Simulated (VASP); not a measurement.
# Gd3Y (Pm-3m) in VASP: further runs

Runs on Gd3Y. Level: r2SCAN. Tasks: single point.

Everything below comes from runs of VASP 6.6.1. Logs are shortened: lines on timing, memory, paths and dates and some standing lists are left out, and cuts for length are marked.

### Step 1. The cell of the first run

It takes space group Pm-3m (No. 221, cubic). The conventional cell has a = 5.136 Å, b = 5.136 Å, c = 5.136 Å, α = 90.00°, β = 90.00°, γ = 90.00°. Within 4.8 Å of Y (site symmetry m-3m) lie 12 Gd at 3.63 Å. Within 4.8 Å of Gd (site symmetry 4/mmm) lie 4 Y at 3.63 Å and 8 Gd at 3.63 Å.

### Step 2. Single point, r2SCAN, collinear spin, ferromagnetic start

Input file POSCAR:

```
Gd3Y
1.0
    5.1364130008      0.0000000000      0.0000000000
    0.0000000000      5.1364130008      0.0000000000
    0.0000000000      0.0000000000      5.1364130008
Y Gd
1 3
Direct
    0.0000000000      0.0000000000      0.0000000000
    0.0000000000      0.5000000000      0.5000000000
    0.5000000000      0.0000000000      0.5000000000
    0.5000000000      0.5000000000      0.0000000000
```

Input file INCAR.step1:

```
PREC = Accurate
ENCUT = 520
ISMEAR = -1
SIGMA = 0.05
LREAL = F
LASPH = T
NELM = 150
ISPIN = 2
MAGMOM = 0 4.9 4.9 4.9
LMAXMIX = 6
NBANDS = 44
GGA = PE
ALGO = Normal
EDIFF = 1E-4
LWAVE = T
LCHARG = F
```

Input file INCAR.step2:

```
PREC = Accurate
ENCUT = 520
EDIFF = 1E-6
ISMEAR = -1
SIGMA = 0.05
LREAL = F
LASPH = T
NELM = 150
ALGO = Normal
ISIF = 2
LWAVE = F
LCHARG = F
ISPIN = 2
MAGMOM = 0 4.9 4.9 4.9
LORBIT = 11
LMAXMIX = 6
METAGGA = R2SCAN
LMIXTAU = T
NBANDS = 44
ISTART = 1
```

Input file KPOINTS:

```
regular mesh
0
Gamma
  5 5 5
```

Potentials or basis: VASP PAW PBE potentials, release 64 (Y_sv, Gd).

The run is started by

```console
> cat potpaw_PBE.64/Y_sv/POTCAR potpaw_PBE.64/Gd/POTCAR > POTCAR
> cp INCAR.step1 INCAR
> mpirun -np 1 vasp_std > vasp.out
> cp INCAR.step2 INCAR
> mpirun -np 1 vasp_std > vasp.out
```

OUTCAR:

```text
PREC = Accurate
   ENCUT = 520
   EDIFF = 1E-6
   ISMEAR = -1
   LREAL = F
   LASPH = T
   NELM = 150
   ISIF = 2
   ISPIN = 2
   LORBIT = 11
   METAGGA = R2SCAN
   ISTART = 1

 ion  position               nearest neighbor table
   1  0.000  0.000  0.000-   2 3.63   3 3.63   4 3.63   2 3.63   3 3.63   2 3.63   4 3.63   2 3.63
                             3 3.63   4 3.63   3 3.63   4 3.63
   2  0.000  0.500  0.500-   1 3.63   1 3.63   1 3.63   1 3.63
   3  0.500  0.000  0.500-   1 3.63   1 3.63   1 3.63   1 3.63
   4  0.500  0.500  0.000-   1 3.63   1 3.63   1 3.63   1 3.63

  LATTYP: Found a simple cubic cell.
 ALAT       =     5.1364130008

  Lattice vectors:

 A1 = (   5.1364130008,   0.0000000000,   0.0000000000)
 A2 = (   0.0000000000,   5.1364130008,   0.0000000000)
 A3 = (   0.0000000000,   0.0000000000,   5.1364130008)

Analysis of symmetry for initial positions (statically):
=====================================================================
 Subroutine PRICEL returns:
 Original cell was already a primitive cell.

 Routine SETGRP: Setting up the symmetry group for a
 simple cubic supercell.

 Subroutine GETGRP returns: Found 48 space group operations
 (whereof 48 operations were pure point group operations)
 out of a pool of 48 trial point group operations.

The static configuration has the point symmetry O_h .

Analysis of symmetry for dynamics (positions and initial velocities):
=====================================================================
 Subroutine PRICEL returns:
 Original cell was already a primitive cell.

 Routine SETGRP: Setting up the symmetry group for a
 simple cubic supercell.

 Subroutine GETGRP returns: Found 48 space group operations
 (whereof 48 operations were pure point group operations)
 out of a pool of 48 trial point group operations.

The dynamic configuration has the point symmetry O_h .

Analysis of structural, dynamic, and magnetic symmetry:
=====================================================================
 Subroutine PRICEL returns:
 Original cell was already a primitive cell.

 Routine SETGRP: Setting up the symmetry group for a
 simple cubic supercell.

 Subroutine GETGRP returns: Found 48 space group operations
 (whereof 48 operations were pure point group operations)
 out of a pool of 48 trial point group operations.

The overall configuration has the point symmetry O_h .

 Subroutine INISYM returns: Found 48 space group operations
 (whereof 48 operations are pure point group operations),
 and found     1 'primitive' translations

----------------------------------------------------------------------------------------

                                     Primitive cell

  volume of cell :     135.5126

  direct lattice vectors                    reciprocal lattice vectors
     5.136413001  0.000000000  0.000000000     0.194688394  0.000000000  0.000000000
     0.000000000  5.136413001  0.000000000     0.000000000  0.194688394  0.000000000
     0.000000000  0.000000000  5.136413001     0.000000000  0.000000000  0.194688394

  length of vectors
     5.136413001  5.136413001  5.136413001     0.194688394  0.194688394  0.194688394

  position of ions in fractional coordinates (direct lattice)
     0.000000000  0.000000000  0.000000000
     0.000000000  0.500000000  0.500000000
     0.500000000  0.000000000  0.500000000
     0.500000000  0.500000000  0.000000000

  ion indices of the primitive-cell ions
   primitive index   ion index
                 1           1
                 2           2
                 3           3
                 4           4

----------------------------------------------------------------------------------------

 KPOINTS: regular mesh

Automatic generation of k-mesh.
 Grid dimensions read from file:
 generate k-points for:    5    5    5

 Generating k-lattice:

  Cartesian coordinates                     Fractional coordinates (reciprocal lattice)
     0.038937679  0.000000000  0.000000000     0.200000000  0.000000000  0.000000000
     0.000000000  0.038937679  0.000000000     0.000000000  0.200000000  0.000000000
     0.000000000  0.000000000  0.038937679     0.000000000  0.000000000  0.200000000

  Length of vectors
     0.038937679  0.038937679  0.038937679

  Shift w.r.t. Gamma in fractional coordinates (k-lattice)
     0.000000000  0.000000000  0.000000000

 Subroutine IBZKPT returns following result:
 ===========================================

 Found     10 irreducible k-points:

 Following reciprocal coordinates:
            Coordinates               Weight
  0.000000  0.000000  0.000000      1.000000
  0.200000  0.000000  0.000000      6.000000
  0.400000  0.000000  0.000000      6.000000
  0.200000  0.200000  0.000000     12.000000
  0.400000  0.200000  0.000000     24.000000
  0.400000  0.400000  0.000000     12.000000
  0.200000  0.200000  0.200000      8.000000
  0.400000  0.200000  0.200000     24.000000
  0.400000  0.400000  0.200000     24.000000
  0.400000  0.400000  0.400000      8.000000
   k-points           NKPTS =     10   k-points in BZ     NKDIM =     10   number of bands    NBANDS=     44
   number of dos      NEDOS =    301   number of ions     NIONS =      4
   total plane-waves  NPLWV =  64000
   dimension x,y,z NGX =    40 NGY =   40 NGZ =   40
   dimension x,y,z NGXF=    80 NGYF=   80 NGZF=   80
   ions per type =               1   3
   NGX,Y,Z   is equivalent  to a cutoff of  12.95, 12.95, 12.95 a.u.
   NGXF,Y,Z  is equivalent  to a cutoff of  25.89, 25.89, 25.89 a.u.
 SYSTEM =  unknown system
   PREC   = accura    normal or accurate (medium, high low for compatibility)
   ISTART =      1    job   : 0-new  1-cont  2-samecut
   ICHARG =      0    charge: 1-file 2-atom 10-const
   ISPIN  =      2    spin polarized calculation?
   LNONCOLLINEAR =      F non collinear calculations
   LSORBIT =      F    spin-orbit coupling
   LASPH  =      T    aspherical Exc in radial PAW
   ENCUT  =  520.0 eV  38.22 Ry    6.18 a.u.   9.55  9.55  9.55*2*pi/ulx,y,z
   NELM   =    150;   NELMIN=  2; NELMDL=  0     # of ELM steps
   EDIFF  = 0.1E-05   stopping-criterion for ELM
   LREAL  =      F    real-space projection
   EDIFFG = 0.1E-04   stopping-criterion for IOM
   NSW    =      0    number of steps for IOM
   IBRION =     -1    ionic relax: 0-MD 1-quasi-New 2-CG
   NFREE  =      0    steps in history (QN), initial steepest desc. (CG)
   ISIF   =      2    stress and relaxation
   ISYM   =      2    0-nonsym 1-usesym 2-fastsym
   POTIM  = 0.5000    time-step for ionic-motion
   TEBEG  =    0.0;   TEEND  =   0.0 temperature during run
   PSTRESS=    0.0 pullay stress
   NELECT =      65.0000    total number of electrons
   NUPDOWN=      -1.0000    fix difference up-down
   EMIN   =  10.00;   EMAX   =-10.00  energy-range for DOS
   EFERMI =   0.00;   METHOD = LEGACY
   ISMEAR =    -1;   SIGMA  =   0.05  broadening in eV -4-tet -1-fermi 0-gaus
   EFERMI_NEDOS =   21; number of points for ismear=-14 and -15
   IALGO  =     38    algorithm
   IMIX   =      4    mixing-type and parameters
     AMIX     =   0.40;   BMIX     =  1.00
     AMIX_MAG =   1.60;   BMIX_MAG =  1.00
  volume/ion in A,a.u.               =      33.88       228.62
  Fermi-wavevector in a.u.,A,eV,Ry     =   1.281502  2.421688 22.344138  1.642248
  Thomas-Fermi vector in A             =   2.413868
   LORBIT       =     11    0 simple, 1 ext, 2 COOP (PROOUT), +10 PAW based schemes
   METAGGA = R2SCAN    functional components
   LHFCALC =     F    Hartree Fock is set to
   AEXX    =    0.0000 exact exchange contribution
   IVDW    =     0    specifies the selected vdW correction
   LEPSILON=     F    determine dielectric tensor
   LRPA    =     F    only Hartree local field effects (RPA)
 spin polarized calculation
  energy-cutoff  :      520.00
  volume of cell :      135.51
 maximum number of plane-waves:      3743
 NGX is ok and might be reduce to    40
   NGX = 19   NGY = 19   NGZ = 19

 number of electron      65.0000010 magnetization      22.6936399

 Free energy of the ion-electron system (eV)
  ---------------------------------------------------
  ext. energy  EPLUGINS =         0.00000000
  ---------------------------------------------------
  free energy    TOTEN  =      -143.07735878 eV

  energy without entropy =     -143.04039935  energy(sigma->0) =     -143.05887907

 E-fermi :   3.0321     XC(G=0): -10.4144

 val. band max:        3.0113183042   @ k =   0.4000   0.0000   0.0000
 cond. band min:       3.0610453891   @ k =   0.4000   0.2000   0.0000
 fundamental gap:      0.0497270849
 Fermi energy:         3.0320888701

 spin component 1

 k-point     1 :       0.0000    0.0000    0.0000
  band No.  band energies     occupation
      1     -44.2887      1.00000
      2     -44.2298      1.00000
      3     -44.2298      1.00000
      4     -41.3834      1.00000
      5     -21.2026      1.00000
      6     -21.2026      1.00000
[... 36 lines left out ...]
     43       1.4987      1.00000
     44       1.4987      1.00000

 k-point     2 :       0.2000    0.0000    0.0000
  band No.  band energies     occupation
      1     -44.2837      1.00000
      2     -44.2347      1.00000
      3     -44.2298      1.00000
      4     -41.3835      1.00000
      5     -21.1706      1.00000
      6     -21.1706      1.00000
[... 36 lines left out ...]
     43       1.7172      1.00000
     44       1.7172      1.00000

 k-point     3 :       0.4000    0.0000    0.0000
  band No.  band energies     occupation
      1     -44.2721      1.00000
      2     -44.2462      1.00000
      3     -44.2297      1.00000
      4     -41.3836      1.00000
      5     -21.0923      1.00000
      6     -21.0923      1.00000
[... 318 lines left out ...]
     43       2.7294      0.99766
     44       2.7546      0.99613

 k-point    10 :       0.4000    0.4000    0.4000
  band No.  band energies     occupation
      1     -44.2528      1.00000
      2     -44.2472      1.00000
      3     -44.2472      1.00000
      4     -41.3835      1.00000
      5     -21.2658      1.00000
      6     -21.1872      1.00000
[... 36 lines left out ...]
     43       3.0942      0.22390
     44       3.1038      0.19239
 Fermi energy:         3.0320888701

 spin component 2

 k-point     1 :       0.0000    0.0000    0.0000
  band No.  band energies     occupation
      1     -41.4112      1.00000
      2     -40.4302      1.00000
      3     -40.3550      1.00000
      4     -40.3550      1.00000
      5     -20.7728      1.00000
      6     -20.7728      1.00000
[... 36 lines left out ...]
     43       4.5315      0.00000
     44       4.5315      0.00000

 k-point     2 :       0.2000    0.0000    0.0000
  band No.  band energies     occupation
      1     -41.4108      1.00000
      2     -40.4242      1.00000
      3     -40.3614      1.00000
      4     -40.3550      1.00000
      5     -20.7699      1.00000
      6     -20.7699      1.00000
[... 36 lines left out ...]
     43       4.5128      0.00000
     44       4.5179      0.00000

 k-point     3 :       0.4000    0.0000    0.0000
  band No.  band energies     occupation
      1     -41.4102      1.00000
      2     -40.4102      1.00000
      3     -40.3761      1.00000
      4     -40.3548      1.00000
      5     -20.7650      1.00000
      6     -20.7650      1.00000
[... 318 lines left out ...]
     43       4.5842      0.00000
     44       4.6044      0.00000

 k-point    10 :       0.4000    0.4000    0.4000
  band No.  band energies     occupation
      1     -41.4094      1.00000
      2     -40.3851      1.00000
      3     -40.3778      1.00000
      4     -40.3778      1.00000
      5     -20.7850      1.00000
      6     -20.7850      1.00000
[... 36 lines left out ...]
     43       4.6440      0.00000
     44       4.6440      0.00000

------------------------ aborting loop because EDIFF is reached ----------------------------------------

  FORCE on cell =-STRESS in cart. coord.  units (eV):
  Direction    XX          YY          ZZ          XY          YZ          ZX
  --------------------------------------------------------------------------------------
  -------------------------------------------------------------------------------------
  Total       -0.5185533     -0.5185533     -0.5185533     -0.0000000      0.0000000     -0.0000000
  in kB       -6.1308987     -6.1308987     -6.1308987     -0.0000000      0.0000000     -0.0000000
  external PRESSURE =      -6.1308987 kB  Pullay stress =       0.0000000 kB

 VOLUME and BASIS-vectors are now :
 -----------------------------------------------------------------------------
  energy-cutoff  :      520.00
  volume of cell :      135.51
      direct lattice vectors                 reciprocal lattice vectors
     5.136413001  0.000000000  0.000000000     0.194688394  0.000000000  0.000000000
     0.000000000  5.136413001  0.000000000     0.000000000  0.194688394  0.000000000
     0.000000000  0.000000000  5.136413001     0.000000000  0.000000000  0.194688394

 POSITION                                       TOTAL-FORCE (eV/Angst)
 -----------------------------------------------------------------------------------
      0.00000      0.00000      0.00000         0.000000      0.000000      0.000000
      0.00000      2.56821      2.56821         0.000000      0.000000      0.000000
      2.56821      0.00000      2.56821         0.000000      0.000000      0.000000
      2.56821      2.56821      0.00000         0.000000      0.000000      0.000000
 -----------------------------------------------------------------------------------
    total drift:                                0.000000     -0.000000     -0.000000

  FREE ENERGIE OF THE ION-ELECTRON SYSTEM (eV)
  ---------------------------------------------------
  free  energy   TOTEN  =      -143.0773587790 eV

  energy  without entropy=     -143.0403993550  energy(sigma->0) =     -143.05887907

 total charge

# of ion       s       p       d       f       tot
--------------------------------------------------
    1        2.272   6.234   0.867   0.007   9.381
    2        2.075   5.599   0.575   6.936  15.184
    3        2.075   5.599   0.575   6.936  15.184
    4        2.075   5.599   0.575   6.936  15.184
--------------------------------------------------
tot          8.497  23.030   2.592  20.815  54.934

 magnetization (x)

# of ion       s       p       d       f       tot
--------------------------------------------------
    1       -0.023   0.046  -0.050   0.003  -0.024
    2        0.001  -0.111   0.183   6.890   6.963
    3        0.001  -0.111   0.183   6.890   6.963
    4        0.001  -0.111   0.183   6.890   6.963
--------------------------------------------------
tot         -0.020  -0.286   0.499  20.672  20.864
```

It took 12 min on 1 thread of AMD EPYC 9R45 (Zen 5), shared host; peak memory 0.37 GiB.

Results:

| Item | Value |
| --- | --- |
| Free energy | -143.0774 eV |
| Pressure | -0.6 GPa |
| Net moment | 22.69 μB per cell |
| Site moments | Y -0.02; Gd +6.96 μB |
| Valence electrons inside the program's atomic spheres | Y 9.38; Gd 15.18 |

Caveat: the highest band isn't always empty, so the run may have too few bands; the PAW data sets were made with another functional, which shifts forces and pressure a little; spin-orbit coupling is left out, which moves the levels of the heavy elements; semilocal functionals describe open f shells poorly, which spoils levels, moments and volumes. The state reached can hang on the start; a lower one may exist.

### Step 3. Single point, r2SCAN, collinear spin, ferromagnetic start

This run uses another cell than the first one, of 34.75 Å³/atom.

Input file POSCAR:

```
Gd3Y
1.0
    5.1799440000      0.0000000000      0.0000000000
    0.0000000000      5.1799440000      0.0000000000
    0.0000000000      0.0000000000      5.1799440000
Y Gd
1 3
Direct
    0.0000000000      0.0000000000      0.0000000000
    0.0000000000      0.5000000000      0.5000000000
    0.5000000000      0.0000000000      0.5000000000
    0.5000000000      0.5000000000      0.0000000000
```

Input file INCAR.step1:

```
SYSTEM = Gd3Y
PREC = Accurate ; ENCUT = 520
ISMEAR = -1 ; SIGMA = 0.05
LREAL = .FALSE. ; LASPH = .TRUE.
NELM = 150 ; ISPIN = 2
MAGMOM = 0 4.9 4.9 4.9 ; LMAXMIX = 6
NBANDS = 44 ; GGA = PE
ALGO = Normal ; EDIFF = 1E-4
LWAVE = .TRUE. ; LCHARG = .FALSE.
```

Input file INCAR.step2:

```
SYSTEM = Gd3Y
PREC = Accurate ; ENCUT = 520
EDIFF = 1E-7 ; ISMEAR = -1
SIGMA = 0.05 ; LREAL = .FALSE.
LASPH = .TRUE. ; NELM = 150
ALGO = Normal ; ISIF = 2
LWAVE = .FALSE. ; LCHARG = .TRUE.
ISPIN = 2 ; MAGMOM = 0 4.9 4.9 4.9
LORBIT = 11 ; LMAXMIX = 6
METAGGA = R2SCAN ; LMIXTAU = .TRUE.
LELF = .TRUE. ; LVHAR = .TRUE.
NBANDS = 44 ; ISTART = 1
```

Input file KPOINTS:

```
regular mesh
0
G
  5 5 5
  0 0 0
```

Potentials or basis: VASP PAW PBE potentials, release 64 (Y_sv, Gd).

The run is started by

```console
> cat potpaw_PBE.64/Y_sv/POTCAR potpaw_PBE.64/Gd/POTCAR > POTCAR
> cp INCAR.step1 INCAR
> mpirun -np 1 vasp_std > vasp.out
> cp INCAR.step2 INCAR
> mpirun -np 1 vasp_std > vasp.out
```

It took 15 min on 1 thread of AMD EPYC 9R45 (Zen 5), shared host; peak memory 0.37 GiB.

Results (log left out):

| Property | Result |
| --- | --- |
| Free energy | -143.0576 eV |
| Pressure | -1.3 GPa |
| Net moment | 22.82 μB per cell |
| Site moments | Y -0.00; Gd +6.97 μB |
| Valence electrons inside the program's atomic spheres | Y 9.35; Gd 15.17 |

Levels at points of the mesh, in eV from the Fermi level:
Spin up:
| k point | band 40 | band 41 | band 42 | band 43 | band 44 |
| --- | --- | --- | --- | --- | --- |
| (0.00, 0.00, 0.00) | -2.18 | -2.18 | -1.50 | -1.50 | -1.50 |
Spin down:
```
           k point  band 19  band 20  band 21  band 22  band 23  band 24
(0.00, 0.00, 0.00)    -1.67    -1.67    -0.54    -0.54    -0.54     1.11
```

Caveat: the highest band isn't always empty, so the run may have too few bands; the PAW data sets were made with another functional, which shifts forces and pressure a little; spin-orbit coupling is left out, which moves the levels of the heavy elements; semilocal functionals describe open f shells poorly, which spoils levels, moments and volumes. The state reached can hang on the start; a lower one may exist.

Follow-up:

There is a warning in the output of the VASP runs behind these results:

```
Your highest band is occupied at some k-points! Unless you are
performing a calculation for an insulator or semiconductor, without
unoccupied bands, you have included TOO FEW BANDS!! Please increase
the parameter NBANDS in file INCAR to ensure that the highest band
is unoccupied at all k-points. It is always recommended to include
a few unoccupied bands to accelerate the convergence of
molecular-dynamics runs (even for insulators or semiconductors),
since the presence of unoccupied bands improves wavefunction
prediction and helps to suppress 'band-crossings'.
```

With so few bands the highest one wasn't always empty. A run without an empty band can't tell whether further states should be occupied, and if they should, its results are off.

Each run in the table below was done again with the change shown and all else as before. The warning no longer appears.

| run | change | quantity | first run | second run |
| --- | --- | --- | --- | --- |
| Gd3Y, r2SCAN, 5×5×5 mesh, input cell of 33.88 Å³ per atom | NBANDS 44 → 62 | size of the cell's net moment (μB) | 22.69 | 25.14 |
| Gd3Y, r2SCAN, 5×5×5 mesh, input cell of 34.75 Å³ per atom | NBANDS 44 → 62 | size of the cell's net moment (μB) | 22.82 | 25.20 |

As far as this setting goes, the second runs' values are the better ones. The other settings and the input cells are as before, and weren't tested. What the text above works out from the first values needs another look.

All runs used VASP 6.6.1, the later ones in a build with local bug fixes that don't change this comparison. The second runs took 12 min to 39 min each on one core of an Intel Xeon, on a shared host.
